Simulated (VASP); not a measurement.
Here is a VASP 6.6.1 calculation.

The input INCAR:

```
PREC = Accurate ; ENCUT = 600
EDIFF = 1E-6 ; ISMEAR = 0
SIGMA = 0.1 ; LREAL = F
LASPH = T ; NELM = 80
ALGO = Normal ; ISIF = 3
LWAVE = F ; LCHARG = F
GGA = PE ; IBRION = 2
NSW = 90 ; EDIFFG = -0.04
```

KPOINTS

```
Automatic mesh
0
Gamma
  4 4 4
```

POSCAR

```
Si2BiTe2
1.0
   -3.2020856600      3.2020856600      3.1246298900
    3.2020856600     -3.2020856600      3.1246298900
    3.2020856600      3.2020856600     -3.1246298900
Si Bi Te
2 1 2
Direct
    0.1744772300      0.1744772300      0.0000000000
    0.8255227700      0.8255227700      0.0000000000
    0.5000000000      0.5000000000      0.0000000000
    0.5000000000      0.0000000000      0.5000000000
    0.0000000000      0.5000000000      0.5000000000
```

Potentials or basis: VASP PAW PBE potentials, release 64 (Si, Bi_d, Te).

Run with:

```sh
$ cat potpaw_PBE.64/Si/POTCAR potpaw_PBE.64/Bi_d/POTCAR potpaw_PBE.64/Te/POTCAR > POTCAR
$ mpirun -np 1 vasp_std > vasp.out
```

**Question.** What does it give for the relaxed volume?

**Answer.** 30.72 Å³/atom.

**Question.** Predict the space group after relaxing (to 0.05 Å).

**Answer.** I4/mmm (No. 139).

**Question.** Estimate the relaxed cell.

**Answer.** a = 6.000 Å, b = 6.000 Å, c = 6.000 Å, α = 119.64°, β = 119.64°, γ = 90.63°.

Stress tensor (GPa, compression positive):
```
 0.07  0.00  0.00
 0.00  0.07  0.00
 0.00  0.00 -0.08
```

Caveat: the volume moved by over 15 % at a fixed basis, so the end points are rough.

Cost: the PBE cell relaxation behind this (5 atoms in its input) took 8.7 min (wall time) on one MPI rank of Intel Xeon 6975P-C (Granite Rapids). The host was shared, so the time is rough.

A second look at the settings:

The output of the VASP run above holds a warning:

```
Your highest band is occupied at some k-points! Unless you are
performing a calculation for an insulator or semiconductor, without
unoccupied bands, you have included TOO FEW BANDS!! Please increase
the parameter NBANDS in file INCAR to ensure that the highest band
is unoccupied at all k-points. It is always recommended to include
a few unoccupied bands to accelerate the convergence of
molecular-dynamics runs (even for insulators or semiconductors),
since the presence of unoccupied bands improves wavefunction
prediction and helps to suppress 'band-crossings'.
```

With 21 bands the highest one wasn't always empty. A run without an empty band can't tell whether further states should be occupied, and if they should, its results are off.

The run was repeated with this line in the INCAR, and nothing else changed:

```
NBANDS = 30
```

The warning no longer appears.

|  | first run | second run |
| --- | --- | --- |
| relaxed volume per atom (Å³) | 30.72 | 30.74 |
| relaxed length of the first cell vector (Å) | 6.000 | 6.001 |

Here the values hardly move, which could only be known by checking.

Both runs used VASP 6.6.1, the later one in a build with local bug fixes. The second took 14 min on one core of an Intel Xeon 6975P-C, on a shared host.
